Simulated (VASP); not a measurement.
Set up this calculation in VASP 6.6.1, as the native input.

| Item | Value |
| --- | --- |
| Task | relaxation of cell and atoms |
| Functional | PBE |
| Potentials or basis | VASP PAW PBE potentials, release 64 (I, Rh_pv, S) |
| Cutoff | 600 eV |
| k mesh | 8 × 8 × 1 |
| Occupations | fermi-dirac, width 0.05 eV |
| Spin | no spin polarisation |
| Dipole correction | yes |
| Further INCAR settings | ALGO = Normal; EDIFF = 1e-06; IBRION = 2; EDIFFG = -0.02; NSW = 70; ISIF = 3 |

The structure of RhSI lies in POSCAR:

```
RhSI
1.0
    3.6884926200      0.0000000000      0.0000000000
   -1.8461263600      3.1932421300      0.0000000000
    0.0000000000      0.0000000000     18.6622653900
I Rh S
1 1 1
Direct
    0.3358981600      0.6641018400      0.4258965100
    0.0000000000      0.0000000000      0.5158854200
    0.6665658100      0.3334341900      0.5741034900
```

The input as run:

INCAR

```
PREC     = Accurate       # precision mode
ENCUT    = 600            # plane-wave cutoff, eV
EDIFF    = 1E-6           # SCF threshold, eV
ISMEAR   = -1             # smearing method
SIGMA    = 0.05           # smearing width, eV
LREAL    = False          # projectors in reciprocal space
LASPH    = True           # aspherical terms in the spheres
NELM     = 100            # most SCF steps
ALGO     = Normal         # electronic algorithm
ISIF     = 3              # what is computed and relaxed
LWAVE    = False          # write WAVECAR
LCHARG   = False          # write CHGCAR
LDIPOL   = True         
IDIPOL   = 3            
DIPOL    = 0.5 0.5 0.505
GGA      = PE             # functional
IBRION   = 2              # ionic algorithm
NSW      = 70             # ionic steps
EDIFFG   = -0.02          # ionic threshold
```

KPOINTS

```
Automatic mesh
0
Gamma
  8 8 1
```

Potentials or basis: VASP PAW PBE potentials, release 64 (I, Rh_pv, S).

The run is started by

```console
$ cat potpaw_PBE.64/I/POTCAR potpaw_PBE.64/Rh_pv/POTCAR potpaw_PBE.64/S/POTCAR > POTCAR
$ mpirun -np 1 vasp_std > vasp.out
```

It gave:

- Relaxed cell: a = 3.627 Å, b = 3.627 Å, c = 19.231 Å, α = 90.24°, β = 89.76°, γ = 120.02°
- Space group after relaxing (to 0.1 Å): P3m1 (No. 156)
- Energy gained by relaxing: 9.5 meV/atom
- Ionic steps: 10
- Largest force after relaxing: 0.012 eV/Å
- Band gap on the k mesh: 0.54 eV (least direct gap 1.26 eV)

Caveat: the relaxation moved the vacuum too, so the length across it says nothing of the material; spin-orbit coupling is left out, which moves the levels of the heavy elements.

Wall time 12 min on 1 thread of Intel(R) Xeon(R) 6975P-C (Granite Rapids), with other jobs on the host, peak memory 0.46 GiB.

A second look at the settings:

A setting needs another look in the VASP run above. ISIF = 3 relaxes the whole cell, including the vector across the vacuum. That length has no physical value to relax to, so the relaxed volume means nothing, and if the vacuum shrinks the periodic images begin to interact. Only the in-plane vectors should relax.

So the calculation was run again with this line in the INCAR, and nothing else changed:

```
LATTICE_CONSTRAINTS = .TRUE. .TRUE. .FALSE.
```

|  | first run | second run |
| --- | --- | --- |
| length of the vector across the vacuum (Å) | 19.231 | 18.662 |
| relaxed length of the first cell vector (Å) | 3.627 | 3.624 |
| relaxed length of the second cell vector (Å) | 3.627 | 3.624 |
| gap on the k mesh (eV) | 0.54 | 0.54 |

The first run's third vector and volume are artefacts of the relaxation. The in-plane vectors differ by up to 0.003 Å between the runs.

Both runs used VASP 6.6.1, the later one in a build with local bug fixes that don't change this comparison. The second took 8.3 min on one core of an Intel Xeon 6975P-C, on a shared host.
